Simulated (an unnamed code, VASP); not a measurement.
# Cross-check of SnSe2 between VASP and the unnamed code

One calculation is typed for both programs; each brings its own data sets. How far apart do they land? The cell is taken from a series of runs on this material, whose earlier steps may have relaxed, scaled, displaced or heated it; both programs get it as it stands.

Calculated with the unnamed code; plane waves, with VASP 6.6.1 beside it; PBE.

## (1) Set-up

The cell holds 3 atoms: 1 Sn and 2 Se. Cell: a = 3.794 Å, b = 3.937 Å, c = 30.460 Å, α = 90.0°, β = 90.0°, γ = 118.8°. Vacuum lies along c.

Structure file:

```
Sn Se
1.0
     3.79419    0.00000    0.00000
    -1.89710    3.45016    0.00000
     0.00000    0.00000   30.46000
Sn Se
1 2
Direct
  0.33361 0.66722 0.32830
  0.66653 0.33306 0.38474
  0.66653 0.33306 0.27186
```

## (2) VASP: zone-centre phonons, PBE, pair 1

Second derivatives magnify differences that forces hide, and they need a tight electronic threshold.

Lines of VASP's logs that name or quote its potential files are left out.

Input file INCAR:

```
SYSTEM = SnSe2
PREC = Accurate
ENCUT = 500
EDIFF = 1E-08
NELM = 120
ISMEAR = 0
SIGMA = 0.1
LREAL = .FALSE.
ALGO = Normal
GGA = PE
NBANDS = 19
LORBIT = 11
LWAVE = .FALSE.
LCHARG = .FALSE.
ISIF = 2
LDIPOL = .TRUE.
IDIPOL = 3
DIPOL = 0.5 0.5 0.328
LVHAR = .TRUE.
IBRION = 8
LASPH = .TRUE.
GGA_COMPAT = .FALSE.
NELMDL = -8
KPAR = 2
```

Input file POSCAR:

```
SnSe2
1.0
    3.7941948910      0.0000000000      0.0000000000
   -1.8970974455      3.4501626206      0.0000000000
    0.0000000000      0.0000000000     30.4600000000
Sn Se
1 2
Direct
    0.3336088249      0.6672176498      0.3282994091
    0.6665289208      0.3330578417      0.3847429996
    0.6665289208      0.3330578417      0.2718558186
```

Input file KPOINTS:

```
Automatic mesh
0
Gamma
12 12 1
0 0 0
```

The projector-augmented-wave data sets are Sn_d and Se (PBE family, release 64).

Started as:

```
$ mpirun -np 2 vasp_std
```

Numbers of over 12 decimals in the logs are rounded to 6 here.

Log:

```text
[banner, memory and clock lines left out]
running    2 mpi-ranks, on    1 nodes
 distrk:  each k-point on    1 cores,    2 groups
 distr:  one band on    1 cores,    1 groups

 POSCAR found type information on POSCAR SnSe
 POSCAR found :  2 types and       3 ions
 LDA part: xc-table for (Slater+PW92), standard interpolation
 POSCAR, INCAR and KPOINTS ok, starting setup
 FFT: planning ... GRIDC
 FFT: planning ... GRID_SOFT
 FFT: planning ... GRID
 WAVECAR not read
 entering main loop
       N       E                     dE             d eps       ncg     rms          rms(c)
DAV:   1     0.172722944687E+03    0.17272E+03   -0.10053E+04  1970   0.977E+02
DAV:   2     0.100936833215E+02   -0.16263E+03   -0.15886E+03  2218   0.212E+02
DAV:   3    -0.107910135926E+02   -0.20885E+02   -0.20755E+02  2054   0.854E+01
DAV:   4    -0.113844457280E+02   -0.59343E+00   -0.59234E+00  2152   0.178E+01
DAV:   5    -0.113968308293E+02   -0.12385E-01   -0.12384E-01  2348   0.275E+00
DAV:   6    -0.113970927172E+02   -0.26189E-03   -0.26189E-03  2217   0.325E-01
DAV:   7    -0.113971060028E+02   -0.13286E-04   -0.13286E-04  2422   0.563E-02
DAV:   8    -0.113971061176E+02   -0.11479E-06   -0.11463E-06  2272   0.563E-03    0.431E+00
DAV:   9    -0.110332407234E+02    0.36387E+00   -0.90470E-01  2273   0.841E+00    0.276E+00
DAV:  10    -0.110168334421E+02    0.16407E-01   -0.21749E-01  1822   0.256E+00    0.680E-01
DAV:  11    -0.110150207743E+02    0.18127E-02   -0.19952E-02  1962   0.124E+00    0.296E-01
DAV:  12    -0.110155205286E+02   -0.49975E-03   -0.23978E-03  1699   0.335E-01    0.839E-02
DAV:  13    -0.110155435426E+02   -0.23014E-04   -0.15470E-04  2406   0.949E-02    0.394E-02
DAV:  14    -0.110156138449E+02   -0.70302E-04   -0.72487E-05  1766   0.492E-02    0.105E-02
[...]
DAV:  20    -0.110156489485E+02   -0.52833E-05   -0.86466E-08  1560   0.754E-04    0.420E-04
DAV:  21    -0.110156493929E+02   -0.44446E-06   -0.98875E-09  1812   0.480E-04    0.158E-04
DAV:  22    -0.110156495169E+02   -0.12403E-06    0.77268E-10  1627   0.203E-04    0.735E-05
DAV:  23    -0.110156496422E+02   -0.12529E-06    0.49992E-10  1462   0.123E-04    0.277E-05
DAV:  24    -0.110156496985E+02   -0.56231E-07    0.14737E-09  1589   0.734E-05    0.227E-05
DAV:  25    -0.110156497659E+02   -0.67406E-07    0.88222E-10  1394   0.740E-05    0.190E-05
DAV:  26    -0.110156497849E+02   -0.19033E-07    0.17061E-09  1455   0.483E-05    0.912E-06
DAV:  27    -0.110156497860E+02   -0.11105E-08    0.18735E-09  1274   0.204E-05
   1 F= -.11015650E+02 E0= -.11014068E+02  d E =-.316396E-02
 Linear response reoptimize wavefunctions to high precision
DAV:   1    -0.110156497861E+02   -0.46839E-10    0.18814E-09  1117   0.120E-05
DAV:   2    -0.110156497861E+02   -0.23647E-10    0.18851E-09  1144   0.708E-06
DAV:   3    -0.110156497861E+02   -0.36380E-11    0.18817E-09   913   0.437E-06
 Linear response DOF=           6
 Linear response progress:
  Degree of freedom:   1/  6
       N       E                     dE             d eps       ncg     rms          rms(c)
RMM:   1    -0.208525204127E+00   -0.20853E+00    0.68374E-01  3304   0.131E+01
RMM:   2    -0.213579587558E+00   -0.50544E-02   -0.14865E-02  4972   0.914E-01    0.711E-02
RMM:   3    -0.213428221921E+00    0.15137E-03   -0.13946E-03  5311   0.248E-01    0.366E-02
RMM:   4    -0.213149174884E+00    0.27905E-03   -0.12777E-04  5527   0.841E-02    0.194E-02
RMM:   5    -0.212985143855E+00    0.16403E-03   -0.22916E-05  5321   0.349E-02    0.484E-03
RMM:   6    -0.212973408416E+00    0.11735E-04   -0.27044E-06  5903   0.140E-02    0.222E-03
RMM:   7    -0.212982797084E+00   -0.93887E-05   -0.51284E-07  5765   0.573E-03    0.387E-04
RMM:   8    -0.212982492295E+00    0.30479E-06   -0.90964E-08  6040   0.231E-03    0.212E-04
RMM:   9    -0.212984094881E+00   -0.16026E-05   -0.41464E-08  5857   0.103E-03    0.286E-05
RMM:  10    -0.212984380938E+00   -0.28606E-06   -0.23725E-08  6277   0.472E-04    0.203E-05
RMM:  11    -0.212984471880E+00   -0.90942E-07   -0.85762E-09  6171   0.220E-04    0.989E-06
RMM:  12    -0.212984497706E+00   -0.25826E-07   -0.14045E-08  6258   0.110E-04    0.472E-06
RMM:  13    -0.212984510869E+00   -0.13164E-07   -0.58304E-09  6044   0.594E-05    0.264E-06
RMM:  14    -0.212984500486E+00    0.10383E-07   -0.51678E-09  6031   0.326E-05    0.948E-07
RMM:  15    -0.212984497997E+00    0.24894E-08   -0.90131E-10  4817   0.184E-05    0.658E-07
 first order change of Fermi-energy   0.36305E-03
 force on displaced ion       1 direction 1 :  -3.952   0.018   0.000
 Linear response progress:
  Degree of freedom:   2/  6
       N       E                     dE             d eps       ncg     rms          rms(c)
RMM:   1    -0.209136632863E+00   -0.20914E+00    0.66256E-01  1921   0.130E+01
RMM:   2    -0.214317018766E+00   -0.51804E-02   -0.14494E-02  2885   0.893E-01    0.720E-02
RMM:   3    -0.214161330823E+00    0.15569E-03   -0.13534E-03  3116   0.243E-01    0.368E-02
RMM:   4    -0.213879432473E+00    0.28190E-03   -0.12601E-04  3178   0.797E-02    0.197E-02
RMM:   5    -0.213705438745E+00    0.17399E-03   -0.23176E-05  3165   0.339E-02    0.504E-03
RMM:   6    -0.213695051336E+00    0.10387E-04   -0.30818E-06  3491   0.131E-02    0.235E-03
RMM:   7    -0.213705461930E+00   -0.10411E-04   -0.46345E-07  3365   0.531E-03    0.531E-04
[...]
RMM:   5    -0.229330305604E+00    0.14196E-02   -0.37042E-03  3276   0.235E-01    0.525E-02
RMM:   6    -0.229367850345E+00   -0.37545E-04   -0.23722E-04  3375   0.658E-02    0.408E-02
RMM:   7    -0.229207439278E+00    0.16041E-03   -0.12839E-04  3138   0.479E-02    0.121E-02
RMM:   8    -0.229205835954E+00    0.16033E-05   -0.10225E-05  3418   0.174E-02    0.411E-03
RMM:   9    -0.229252401501E+00   -0.46566E-04   -0.74593E-06  3075   0.997E-03    0.229E-03
RMM:  10    -0.229270871011E+00   -0.18470E-04   -0.52190E-06  3347   0.524E-03    0.100E-03
RMM:  11    -0.229289525551E+00   -0.18655E-04   -0.50117E-06  3208   0.388E-03    0.652E-04
RMM:  12    -0.229292110367E+00   -0.25848E-05    0.61042E-07  3408   0.182E-03    0.501E-04
RMM:  13    -0.229294555577E+00   -0.24452E-05   -0.15158E-06  3253   0.167E-03    0.208E-04
RMM:  14    -0.229293522270E+00    0.10333E-05   -0.40803E-07  3463   0.576E-04    0.105E-04
RMM:  15    -0.229292287860E+00    0.12344E-05    0.82897E-08  3330   0.591E-04    0.561E-05
RMM:  16    -0.229291181800E+00    0.11061E-05   -0.45594E-07  3482   0.176E-04    0.430E-05
RMM:  17    -0.229290183418E+00    0.99838E-06   -0.83714E-08  3233   0.157E-04    0.233E-05
RMM:  18    -0.229289809717E+00    0.37370E-06   -0.32563E-08  3319   0.713E-05    0.719E-06
RMM:  19    -0.229289743735E+00    0.65982E-07   -0.87209E-08  3353   0.345E-05    0.715E-06
RMM:  20    -0.229289747494E+00   -0.37590E-08    0.36798E-09  3192   0.195E-05    0.174E-06
 first order change of Fermi-energy   0.37053E+00
 force on displaced ion       1 direction 3 :  -0.000  -0.001  -6.241
 Linear response progress:
  Degree of freedom:   4/  6
       N       E                     dE             d eps       ncg     rms          rms(c)
RMM:   1    -0.783968512626E-01   -0.78397E-01    0.60465E-02  6438   0.132E+00
RMM:   2    -0.782934753527E-01    0.10338E-03   -0.23344E-03  4777   0.262E-01    0.955E-02
RMM:   3    -0.785163679649E-01   -0.22289E-03   -0.17734E-04  5323   0.774E-02    0.495E-02
RMM:   4    -0.788717689867E-01   -0.35540E-03   -0.72029E-05  5402   0.482E-02    0.750E-03
RMM:   5    -0.788944258074E-01   -0.22657E-04   -0.59366E-06  5715   0.159E-02    0.297E-03
RMM:   6    -0.788946056365E-01   -0.17983E-06   -0.51817E-07  5826   0.377E-03    0.139E-03
RMM:   7    -0.789005263533E-01   -0.59207E-05    0.77489E-09  5632   0.139E-03    0.477E-04
RMM:   8    -0.789025800633E-01   -0.20537E-05   -0.12007E-07  5789   0.510E-04    0.185E-04
RMM:   9    -0.789035089302E-01   -0.92887E-06    0.67578E-08  5836   0.213E-04    0.573E-05
RMM:  10    -0.789032941642E-01    0.21477E-06    0.24197E-07  5770   0.106E-04    0.119E-05
RMM:  11    -0.789033688109E-01   -0.74647E-07   -0.10977E-07  6527   0.358E-05    0.706E-06
RMM:  12    -0.789034259237E-01   -0.57113E-07    0.21073E-08  5518   0.156E-05    0.236E-06
RMM:  13    -0.789034244750E-01    0.14487E-08    0.16128E-08  5931   0.661E-06    0.848E-07
 first order change of Fermi-energy   0.11075E-03
 force on displaced ion       2 direction 1 :   0.146  -0.004  -0.000
 Linear response progress:
  Degree of freedom:   5/  6
       N       E                     dE             d eps       ncg     rms          rms(c)
RMM:   1    -0.793538353975E-01   -0.79354E-01    0.61950E-02  3715   0.132E+00
RMM:   2    -0.792605736290E-01    0.93262E-04   -0.23962E-03  2789   0.259E-01    0.984E-02
RMM:   3    -0.794791790575E-01   -0.21861E-03   -0.20375E-04  3148   0.785E-02    0.503E-02
RMM:   4    -0.798098167480E-01   -0.33064E-03   -0.85154E-05  3153   0.487E-02    0.131E-02
RMM:   5    -0.798375270596E-01   -0.27710E-04   -0.89843E-06  3276   0.190E-02    0.600E-03
RMM:   6    -0.798460240466E-01   -0.84970E-05   -0.17361E-06  3207   0.790E-03    0.134E-03
RMM:   7    -0.798519178618E-01   -0.58938E-05   -0.94827E-08  3457   0.214E-03    0.584E-04
RMM:   8    -0.798574282307E-01   -0.55104E-05    0.10034E-07  3188   0.830E-04    0.105E-04
RMM:   9    -0.798578160456E-01   -0.38781E-06    0.16638E-07  3514   0.261E-04    0.436E-05
RMM:  10    -0.798577347809E-01    0.81265E-07    0.12359E-07  3377   0.106E-04    0.135E-05
RMM:  11    -0.798578382059E-01   -0.10343E-06    0.28644E-08  3677   0.432E-05    0.815E-06
RMM:  12    -0.798579071324E-01   -0.68926E-07    0.40095E-08  3310   0.341E-05    0.410E-06
RMM:  13    -0.798579162269E-01   -0.90945E-08    0.62005E-08  3583   0.182E-05    0.303E-06
 first order change of Fermi-energy  -0.74965E-01
 force on displaced ion       2 direction 2 :   0.000   0.543   0.163
 Linear response progress:
  Degree of freedom:   6/  6
       N       E                     dE             d eps       ncg     rms          rms(c)
RMM:   1    -0.129349072834E+00   -0.12935E+00    0.33966E-03  3896   0.163E+00
RMM:   2    -0.109251506453E+00    0.20098E-01   -0.10932E-02  3241   0.521E-01    0.202E-01
RMM:   3    -0.107665004767E+00    0.15865E-02   -0.79400E-03  3132   0.298E-01    0.180E-01
RMM:   4    -0.105809962726E+00    0.18550E-02   -0.10766E-03  2929   0.133E-01    0.439E-02
RMM:   5    -0.105829624680E+00   -0.19662E-04   -0.16906E-04  3184   0.573E-02    0.173E-02
RMM:   6    -0.105940849129E+00   -0.11122E-03   -0.18640E-05  3308   0.211E-02    0.922E-03
RMM:   7    -0.106051045578E+00   -0.11020E-03   -0.59580E-06  3062   0.103E-02    0.222E-03
RMM:   8    -0.106078702412E+00   -0.27657E-04   -0.89354E-07  3157   0.399E-03    0.122E-03
RMM:   9    -0.106126341308E+00   -0.47639E-04   -0.15446E-06  3149   0.334E-03    0.680E-04
RMM:  10    -0.106148915215E+00   -0.22574E-04   -0.10150E-06  3161   0.223E-03    0.345E-04
RMM:  11    -0.106156354682E+00   -0.74395E-05   -0.61731E-08  3359   0.111E-03    0.190E-04
RMM:  12    -0.106158468294E+00   -0.21136E-05    0.15021E-09  3169   0.905E-04    0.101E-04
RMM:  13    -0.106158465493E+00    0.28015E-08   -0.95717E-07  3364   0.471E-04    0.623E-05
RMM:  14    -0.106156989224E+00    0.14763E-05   -0.25398E-09  3081   0.402E-04    0.301E-05
RMM:  15    -0.106156261783E+00    0.72744E-06   -0.24312E-07  3321   0.145E-04    0.221E-05
RMM:  16    -0.106155478961E+00    0.78282E-06    0.41641E-08  3227   0.973E-05    0.918E-06
RMM:  17    -0.106155140516E+00    0.33845E-06   -0.11736E-08  3307   0.449E-05    0.574E-06
RMM:  18    -0.106154979636E+00    0.16088E-06    0.68512E-08  3156   0.334E-05    0.248E-06
RMM:  19    -0.106154981358E+00   -0.17229E-08   -0.27020E-08  3359   0.174E-05    0.163E-06
 first order change of Fermi-energy   0.45479E+00
 force on displaced ion       2 direction 3 :   0.000   0.129  -9.729
 Linear response finished
```

Parts of OUTCAR (step 2):

```text
ion  position               nearest neighbor table
   1  0.334  0.667  0.328-   3 2.81   2 2.81   3 2.81   2 2.81   3 2.87   2 2.87
   2  0.667  0.333  0.385-   1 2.81   1 2.81   1 2.87
   3  0.667  0.333  0.272-   1 2.81   1 2.81   1 2.87

  LATTYP: Found a base centered orthorhombic cell.
 ALAT       =     3.7941948910
 B/A-ratio  =     1.8186533479
 C/A-ratio  =     8.0280536122

 Subroutine GETGRP returns: Found  4 space group operations
 (whereof  2 operations were pure point group operations)

The static configuration has the point symmetry C_1h.
 The point group associated with its full space group is C_2v.

 Found     43 irreducible k-points:

   k-points           NKPTS =     43   k-points in BZ     NKDIM =     43   number of bands    NBANDS=     19

   dimension x,y,z NGX =    28 NGY =   30 NGZ =  224
   dimension x,y,z NGXF=    56 NGYF=   60 NGZF=  448

   ENCUT  =  500.0 eV  36.75 Ry    6.06 a.u.   6.92  7.18 55.54*2*pi/ulx,y,z

   NELECT =      26.0000    total number of electrons

 k-points in reciprocal lattice and weights: Automatic mesh
   0.00000000  0.00000000  0.00000000       0.007
   0.08333333  0.00000000  0.00000000       0.028
   0.16666667  0.00000000  0.00000000       0.028
   0.25000000 -0.00000000  0.00000000       0.028
   0.33333333  0.00000000  0.00000000       0.028
   0.41666667 -0.00000000  0.00000000       0.028
   0.50000000 -0.00000000  0.00000000       0.014
   0.00000000  0.08333333  0.00000000       0.014
   0.08333333  0.08333333  0.00000000       0.028
[...]
0.16666667  0.41666667  0.00000000       0.014
   0.00000000  0.50000000  0.00000000       0.007

 dipolmoment           0.000000      0.000000      0.000000 electrons x Angstroem

 average (electrostatic) potential at core
       1-111.1014       2 -61.5491       3 -61.5491

  Total       -0.6758075     -2.5077776      0.0335468      0.0000000      0.0000000      0.0000000
  in kB       -2.7154667    -10.0765185      0.1347948      0.0000000      0.0000000      0.0000000
  external PRESSURE =      -4.2190635 kB  Pullay stress =       0.0000000 kB

  energy-cutoff  :      500.00
  volume of cell :      398.74
      direct lattice vectors                 reciprocal lattice vectors
     3.794194891  0.000000000  0.000000000     0.263560526  0.144920705  0.000000000
    -1.897097446  3.450162621  0.000000000     0.000000000  0.289841410  0.000000000
     0.000000000  0.000000000 30.460000000     0.000000000  0.000000000  0.032829941

 POSITION                                       TOTAL-FORCE (eV/Angst)
 -----------------------------------------------------------------------------------
     -0.00000      2.30201     10.00000         0.000000      0.002036      0.000000
      1.89710      1.14910     11.71927        -0.000000     -0.001018      0.013319
      1.89710      1.14910      8.28073        -0.000000     -0.001018     -0.013319
 -----------------------------------------------------------------------------------
    total drift:                               -0.000013      0.000676      0.000075

 Eigenvectors and eigenvalues of the dynamical matrix
 ----------------------------------------------------

   1 f  =    6.285616 THz    39.493693 2PiTHz  209.665596 cm-1    25.995209 meV
             X         Y         Z           dx          dy          dz
     -0.000000  2.302009 10.000000     0.000000    0.000000   -0.597058
      1.897097  1.149104 11.719272    -0.000000   -0.006015    0.567208
      1.897097  1.149104  8.280728    -0.000000    0.006015    0.567208

   2 f  =    5.961108 THz    37.454747 2PiTHz  198.841166 cm-1    24.653151 meV
             X         Y         Z           dx          dy          dz
     -0.000000  2.302009 10.000000     0.000000    0.034913   -0.000000
      1.897097  1.149104 11.719272    -0.000000   -0.021591    0.706346
      1.897097  1.149104  8.280728    -0.000000   -0.021591   -0.706346

   3 f  =    3.777068 THz    23.732015 2PiTHz  125.989411 cm-1    15.620689 meV
             X         Y         Z           dx          dy          dz
     -0.000000  2.302009 10.000000     0.755225   -0.000000    0.000000
      1.897097  1.149104 11.719272    -0.463484    0.000000    0.000000
      1.897097  1.149104  8.280728    -0.463484    0.000000   -0.000000

   4 f  =    3.408719 THz    21.417614 2PiTHz  113.702633 cm-1    14.097323 meV
             X         Y         Z           dx          dy          dz
     -0.000000  2.302009 10.000000     0.000000    0.752454   -0.000000
      1.897097  1.149104 11.719272    -0.000000   -0.464576   -0.032797
      1.897097  1.149104  8.280728    -0.000000   -0.464576    0.032797

   5 f/i=    0.001932 THz     0.012140 2PiTHz    0.064451 cm-1     0.007991 meV
             X         Y         Z           dx          dy          dz
     -0.000000  2.302009 10.000000     0.655466   -0.000000   -0.000000
      1.897097  1.149104 11.719272     0.534025   -0.000000   -0.000000
      1.897097  1.149104  8.280728     0.534025   -0.000000    0.000000

   6 f/i=    0.011967 THz     0.075190 2PiTHz    0.399173 cm-1     0.049491 meV
             X         Y         Z           dx          dy          dz
     -0.000000  2.302009 10.000000    -0.000000   -0.657719   -0.000000
      1.897097  1.149104 11.719272    -0.000000   -0.532638   -0.000027
      1.897097  1.149104  8.280728    -0.000000   -0.532638    0.000027

   7 f/i=    1.380158 THz     8.671786 2PiTHz   46.037104 cm-1     5.707871 meV
             X         Y         Z           dx          dy          dz
     -0.000000  2.302009 10.000000     0.000000   -0.000000    0.801364
      1.897097  1.149104 11.719272     0.000000    0.027762    0.422063
      1.897097  1.149104  8.280728     0.000000   -0.027762    0.422063

   8 f/i=    2.651745 THz    16.661406 2PiTHz   88.452697 cm-1    10.966732 meV
             X         Y         Z           dx          dy          dz
     -0.000000  2.302009 10.000000     0.000000   -0.000000   -0.000000
      1.897097  1.149104 11.719272     0.707107    0.000000    0.000000
      1.897097  1.149104  8.280728    -0.707107   -0.000000   -0.000000

   9 f/i=    2.902371 THz    18.236132 2PiTHz   96.812660 cm-1    12.003235 meV
             X         Y         Z           dx          dy          dz
     -0.000000  2.302009 10.000000    -0.000000   -0.000000    0.036571
      1.897097  1.149104 11.719272     0.000000   -0.706536    0.011755
      1.897097  1.149104  8.280728    -0.000000    0.706536    0.011755

 ELASTIC MODULI CONTR FROM IONIC RELAXATION (kBar)
 Direction    XX          YY          ZZ          XY          YZ          ZX
 --------------------------------------------------------------------------------
 XX         -28.1515    -19.9816   -102.0165     -0.0000     -0.0000     -0.0000
 YY         -19.9816    -14.2375    -71.5779     -0.0000     -0.0000     -0.0000
 ZZ        -102.0165    -71.5779   -382.3542     -0.0000     -0.0000     -0.0000
 XY          -0.0000     -0.0000     -0.0000     -0.0156     -0.0000      0.0000
 YZ          -0.0000     -0.0000     -0.0000     -0.0000     -0.0342      0.0000
 ZX          -0.0000     -0.0000     -0.0000      0.0000      0.0000     -0.0000
 --------------------------------------------------------------------------------

 vacuum level on the upper side and lower side of the slab         2.007         2.007
```

Energies printed during the response cycles are not total energies of the cell.

## A fault in the set-up: the dipole correction in a response run

The input of VASP's phonon run in step 2 combines linear response (IBRION = 8) with the dipole correction (LDIPOL). VASP doesn't warn of that, but in this version the combination can spoil the modes that move atoms along the normal. The modes show it: a free slab can be moved in any direction at no cost, so three of them must be zero, yet only two lie within 10 cm⁻¹ of zero.

The rerun leaves the dipole correction out. Changes to INCAR:

```diff
-LDIPOL = .TRUE.
-IDIPOL = 3
-DIPOL = 0.5 0.5 0.328
-LVHAR = .TRUE.
-KPAR = 2
+KPAR = 8
```

KPAR shares the k points among the ranks. The runs side by side:

| run | LDIPOL |
| --- | --- |
| first run | on |
| rerun | off |
| finite displacements | on |

The modes in cm⁻¹, with imaginary ones negative and each column sorted, so that a row need not be the same vibration throughout:

| no. | first run | rerun | finite displacements |
| --- | --- | --- | --- |
| 1 | -96.8 | -96.8 | -96.9 |
| 2 | -88.5 | -88.5 | -88.5 |
| 3 | -46.0 | -0.4 | -0.2 |
| 4 | -0.4 | -0.1 | -0.1 |
| 5 | -0.1 | 0.0 | 0.0 |
| 6 | 113.7 | 113.7 | 113.9 |
| 7 | 126.0 | 126.0 | 126.0 |
| 8 | 198.8 | 198.7 | 198.7 |
| 9 | 209.7 | 214.4 | 214.7 |

Finite displacements (IBRION = 6) are an independent check, and do work with the dipole correction. Row by row, the rerun and that check differ by at most 0.4 cm⁻¹. Differences are taken before rounding. The first run was on 2 MPI ranks of AMD EPYC 9R45 (Zen 5), shared host. The new runs used another build of VASP 6.6.1, on 8 MPI ranks of AMD EPYC (Zen 3) in a virtual machine, shared host.

Row by row, the first run and the rerun differ most at no. 3 (-46.0 against -0.4 cm⁻¹). These values supersede the first ones. Other numbers and conclusions above still rest on the first settings, and may be off too.

(Continued in part 2 of 2.)

[Lines on the potential files, build, host, timing and source positions are cut from VASP's logs without a mark.]

[Logs are printed without paths, hosts, clocks, repeated set-up lines and the standing remarks that a program may print on its own settings, such as how far it seeks lower states.]

[Hosts, paths, dates, database ids (printed as entryN), source tags and the programs' standing remarks are cut or masked in the printed files.]

[VASP runs that did not converge can be left out without a line of their own.]
